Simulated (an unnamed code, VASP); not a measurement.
# CdS (Hawleyite) in two plane-wave programs, part 2 of 2

Wanted: the spread between two codes on one cell, functional and k mesh. The cell is taken from a series of runs on this material, whose earlier steps may have relaxed, scaled, displaced or heated it; both programs get it as it stands.

VASP 6.6.1 and the unnamed code.

So far: Set-up; VASP: dielectric response, PBE.

## 3. The unnamed code: dielectric response, PBE

Level of this step: the unnamed code beside VASP: Kohn-Sham DFT, plane waves, PBE (unnamed code).

The unnamed code runs on its default PAW (the set named soft_2) files.

The same cell, functional and mesh now go to the unnamed code, which takes its cutoff from its data sets.

Contents of input.yaml:

```yaml
crystal:
  lattice:
    - [0.0, 2.9165, 2.9165]
    - [2.9165, 0.0, 2.9165]
    - [2.9165, 2.9165, 0.0]
  atoms:
    - { symbol: Cd, position: [0.0, 0.0, 0.0] }
    - { symbol: S, position: [0.25, 0.25, 0.25] }
kpoints:
  mp_grid: { grid: [6, 6, 6] }
hamiltonian:
  xc: pbe
scf:
  occupations: { method: fixed }
dielectric: {}
```

On the command line:

```bash
dft run input.yaml --threads 8 --pin off --max-ram 18432MiB --backend cpu --events-out ev --progress --plain --runs-dir out
```

Numbers of over 12 decimals in the logs are rounded to 6 here.

Output:

```text
Engine: dft, x86_64-unknown-linux-gnu
Pseudopotentials: kind: paw
Pseudopotential: Cd, paw, valence charge 20, recommended cutoff 420 eV (normal), Cd.paw
Pseudopotential: S, paw, valence charge 6, recommended cutoff 420 eV (normal), S.paw
Functional definition: PBE
  parameter kappa = 0.804
  parameter beta = 0.066725
  exchange = pbe_x(kappa = kappa, mu = beta*pi^2/3)
  correlation = pbe_c(beta = beta)
Crystal: 2 atoms, lattice volume = 49.615 Å³
Basis set: ecut = 420 eV, 941 PW (Γ), exchange–correlation on 60×60×60 points (8 copies of the dense FFT grid, shifted against one another)
Bands: 17, of which v1, the nominal top of the filled ones, is band 13 counted from 1 (12 counted from 0)
Symmetry: 24 space group operations
k-points: 46 of 216 (irreducible under 4 space group operations, time reversal used)
Non-local potential: Cd, projectors of the file, l = 0: 3, l = 1: 2, l = 2: 2, l = 3: 1
Non-local potential: S, projectors of the file, l = 0: 2, l = 1: 2, l = 2: 2
PAW form: soft (Blöchl's): semilocal exchange-correlation on the pseudo side does not see the compensation charge
PAW one-centre angular grid: Cd, 590 points (default); XC on 64 Gauss nodes
PAW one-centre angular grid: S, 110 points (default); XC on 64 Gauss nodes
Initial density: superposition of atomic densities (neutral atoms: chi_scale 0, normalization atom), corrected by the library's trained network
Initial wavefunctions: pseudopotential atomic-orbital guess
Functional: x = pbe(κ = 0.804, μ = 0.219515), c = pbe(β = 0.066725)
SCF iter   1: F=—  HF=-9157.804957 eV  |F-HF|=—  |Δ(HF+E_count)|=         —  Δρ=5.62e-4  dr2=1.70e-4  ethr=1.77e-3  ⟨swp⟩=4.9  Hψ=3365  notcnv=0  defer=90
preconditioner: auto → none  [insulator: Δε(μ)=1.140 eV  Ē_g=12.375 eV  n_scr=14 (ndim 8)  ℏωp=22.4 eV  f_vac=0.128  ε∞_Penn≈4.3]
SCF iter   2: F=—  HF=-9157.805614 eV  |F-HF|=—  |Δ(HF+E_count)|=   6.57e-4  Δρ=3.12e-4  dr2=2.68e-5  ethr=6.53e-7  ⟨swp⟩=2.6  Hψ=1889  notcnv=0  defer=89
SCF iter   3: F=—  HF=-9157.805631 eV  |F-HF|=—  |Δ(HF+E_count)|=   1.76e-5  Δρ=1.13e-4  dr2=2.56e-6  ethr=1.03e-7  ⟨swp⟩=2.2  Hψ=1233  notcnv=0  defer=88
SCF iter   4: F=—  HF=-9157.805672 eV  |F-HF|=—  |Δ(HF+E_count)|=   4.05e-5  Δρ=2.87e-5  dr2=2.09e-7  ethr=9.86e-9  ⟨swp⟩=2.0  Hψ=1196  notcnv=0  defer=2
SCF iter   5: F=—  HF=-9157.805673 eV  |F-HF|=—  |Δ(HF+E_count)|=   1.38e-6  Δρ=7.50e-6  dr2=3.66e-8  ethr=8.04e-10  ⟨swp⟩=2.0  Hψ=1196  notcnv=0  defer=7
SCF iter   6: F=—  HF=-9157.805673 eV  |F-HF|=—  |Δ(HF+E_count)|=   7.88e-8  Δρ=3.49e-6  dr2=4.11e-9  ethr=1.41e-10  ⟨swp⟩=2.0  Hψ=1196  notcnv=0  defer=11
SCF iter   7: F=-9157.805673 eV  HF=-9157.805673 eV  |F-HF|=1.24e-10  |Δ(HF+E_count)|=   3.89e-9  Δρ=2.58e-7  dr2=2.72e-11  ethr=1.00e-12  ⟨swp⟩=4.1  Hψ=3363  notcnv=0
SCF 1 converged in 7 iterations: F = -9157.805673 eV  dr2 = 2.72e-11
  greatest PAW one-centre occupation: 1.000 electrons in one spin orbital (limit 2), on the Cd atom at site 0 (counted from 0), in its partial waves of l = 0
NSCF: frozen V_eff on 2 k-points
DFPT response loops at Γ: preconditioner auto → none (the input reference at scf.mixing.eps_inf says where Resta's filter doesn't serve); β = 0.50; Broyden in place of MSR1
── the response to a field inside a basis, on 8×8×8 k-points: an SCF that follows is theirs, and a resumed run solves both again ──
Bands: 14, of which v1, the nominal top of the filled ones, is band 13 counted from 1 (12 counted from 0)
k-points: 60
Initial density: handed on by an earlier stage of this run
Initial wavefunctions: pseudopotential atomic-orbital guess (no wavefunctions were taken with the density)
Eigensolver: Dense (60 Hₖ)
SCF iter   1: F=—  HF=-9157.806238 eV  |F-HF|=—  |Δ(HF+E_count)|=         —  Δρ=3.42e-4  dr2=1.82e-5  ethr=1.00e-1
preconditioner: auto → none  [insulator: Δε(μ)=1.236 eV  Ē_g=10.047 eV  n_scr=14 (ndim 8)  ℏωp=22.4 eV  f_vac=0.127  ε∞_Penn≈6.0]
SCF iter   2: F=—  HF=-9157.806239 eV  |F-HF|=—  |Δ(HF+E_count)|=   8.46e-7  Δρ=1.54e-4  dr2=2.31e-6  ethr=7.00e-8
SCF iter   3: F=—  HF=-9157.806242 eV  |F-HF|=—  |Δ(HF+E_count)|=   2.25e-6  Δρ=5.47e-5  dr2=2.83e-7  ethr=8.89e-9
SCF iter   4: F=-9157.806242 eV  HF=-9157.806242 eV  |F-HF|=2.80e-9  |Δ(HF+E_count)|=   4.39e-7  Δρ=4.81e-6  dr2=5.98e-9  ethr=1.09e-9
SCF 1 converged in 4 iterations: F = -9157.806242 eV  dr2 = 5.98e-9
DFPT response loops at Γ: mixed as the last ones told, above
SCF converged after 7 iterations
Free energy (F): -9157.805673 eV
Harris-Foulkes:  -9157.805673 eV  (|F-HF|=1.24e-10)
Internal energy: -9157.805673 eV  (E = F + TS)
E sigma→0 (E₀):  -9157.805673 eV
Fermi energy:    6.912252 eV
--- Per-component energies (eV) ---
  E_band       = -506.630395
  E_kinetic    = 612.040817
  E_local      = -4012.172530  (includes V_loc(G=0)·N_el)
  E_nonlocal   = 62.140688
  E_hartree    = 1842.921415
  E_xc         = -273.993105
  E_vxc        = -309.247275  (∫ρ·V_xc dr)
  E_paw        = -4683.761675  (= ΣΔE_a)
  E_vpaw       = -545.234872  (= ΣTr[D̂ρ^β])
  E_aug_tail   = 0.000016  (compensation charges beyond the density's cutoff)
  E_ewald      = -2704.981299
  E_smearing   = -0.000000  (= −TS)
  E_closure    = -0.000000  (closes the sum)
  Σ components = -9157.805673   (vs F -9157.805673, Δ=0.00e0)
--- Band table (eV; the first three rows and the last of 46) ---
  k-point 0: bands = [... 9 lower, -0.3308, 6.9123, 6.9123, 6.9123, 8.0566, 13.4366, 13.4366, 13.4366]
  k-point 1: bands = [... 9 lower, -0.3316, 5.4057, 6.7076, 6.7076, 9.2186, 13.0972, 13.7518, 13.7518]
  k-point 2: bands = [... 9 lower, -0.3142, 3.5117, 6.3348, 6.3348, 9.8883, 13.6226, 13.9797, 13.9797]
  k-point 45: bands = [... 9 lower, 0.2252, 2.9429, 4.6160, 5.3658, 11.8251, 12.5071, 13.9589, 15.7010]
--- Dielectric response (ions clamped): 3 representative field directions + reference, inside a basis on a mesh of 512 k-points (Σ response iterations 15) ---
  ε∞ (high-frequency dielectric tensor):
        6.150267    -0.000000     0.000000
       -0.000000     6.150267     0.000000
        0.000000     0.000000     6.150267
  Born effective charges Z* (e; rows j = field, columns β = displacement):
    site 0:
         2.17467   -0.00000    0.00000
         0.00000    2.17467    0.00000
         0.00000    0.00000    2.17467
    site 1:
        -2.17467    0.00000   -0.00000
        -0.00000   -2.17467   -0.00000
        -0.00000   -0.00000   -2.17467
  Z* charge neutrality: 3.132e-4 e pre-enforcement
  solved inside a basis spanned on kpoints, on 8×8×8 k-points transformed towards the longest dipole: ε∞ is read to err by 1.6e-2, Z* by 2.1e-2 e (field_mesh: kpoints solves on kpoints); Z* is corrected for what the basis lacks
```

It took 3.5 s on 8 threads of Intel Xeon 6975P-C (Granite Rapids), shared host; peak memory 0.54 GiB.

In the SCF lines HF is the Harris–Foulkes energy and dr2 the Hartree energy of the density residual, in eV; the loop may stop once dr2 is under the threshold and the program's other checks hold. Hψ counts applications of the Hamiltonian.

## 4. Comparison

Known differences besides the potentials themselves: fixed occupations in the unnamed code, narrow Gaussian smearing in VASP; VASP's response is taken on the typed mesh, the unnamed code refines its own for the field response alone; the data sets hold 26 valence electrons in the unnamed code (on its default PAW (the set named soft_2) files) and 18 in VASP; the cutoff is 420 eV in the unnamed code and 400 eV in VASP. Total energies have different zeros and are not compared.

Compared:

```
quantity  unnamed  VASP  difference
   ε∞ xx    6.15  7.32    -16.01 %
   ε∞ yy    6.15  7.32    -16.01 %
   ε∞ zz    6.15  7.32    -16.01 %
```

## 5. Results

| Quantity | Value |
| --- | --- |
| difference in ε∞ xx (dielectric response, PBE) | -16 % |

What this shows: The difference in ε∞ xx is -16 % (dielectric response, PBE), beyond the 5 % picked in this series as the mark of a large difference. The data sets hold unlike numbers of valence electrons (26 in the unnamed code and 18 in VASP), so part of the differences comes from the potentials. What causes the difference of the dielectric response, PBE pair stays open here. Such differences can come from data sets, numerical settings and the points named under the comparisons, not from the functional's error against experiment.

## Rerun: too coarse a k mesh for the dielectric tensor

The run discussed here is shown in an earlier part, not in this one.

The dielectric tensor of VASP's dielectric run of CdS at PBE comes from a 6×6×6 mesh. It converges far more slowly with the k mesh than the energy does, because the transitions with the least energy weigh most and often lie in a small part of the zone. VASP doesn't warn of that, so only denser meshes can show it.

The rerun has a denser mesh. Changes to INCAR:

```diff
+KPAR = 8
```

KPOINTS:

```
Automatic mesh
0
Gamma
18 18 18
0 0 0
```

KPAR shares the k points among the ranks. Before and after:

| run | k mesh | ε∞ xx |
| --- | --- | --- |
| first run | 6×6×6 | 7.322 |
| the same again | 6×6×6 | 7.323 |
| test | 9×9×9 | 6.355 |
| test | 12×12×12 | 6.188 |
| rerun | 18×18×18 | 6.138 |

The last two rows agree within 0.051 in ε∞, so these results are converged in this setting to about that. The first run was on 1 MPI rank of Intel Xeon Platinum 8375C at 2.90GHz (Ice Lake), shared host. The new runs used another build of VASP 6.6.1, on 8 MPI ranks of AMD EPYC (Zen 3) in a virtual machine, shared host.

ε∞ xx goes from 7.322 to 6.138 (-16.2 %). These values supersede the first ones. Other numbers and conclusions above still rest on the first settings, and may be off too.

Beside the unnamed code, whose run is unchanged and keeps its own mesh (differences are the unnamed code less VASP):

| quantity | unnamed code | VASP, first | VASP, rerun | difference, first | difference, rerun |
| --- | --- | --- | --- | --- | --- |
| ε∞ xx | 6.150 | 7.322 | 6.138 | -1.172 | +0.012 |

The rerun lies closer to the unnamed code, so VASP's set-up was at least part of the first difference there.

[Lines on the potential files, build, host, timing and source positions are cut from VASP's logs without a mark.]

[Logs are printed without paths, hosts, clocks, repeated set-up lines and the standing remarks that a program may print on its own settings, such as how far it seeks lower states.]

[Hosts, paths, dates, database ids (printed as entryN), source tags and the programs' standing remarks are cut or masked in the printed files.]
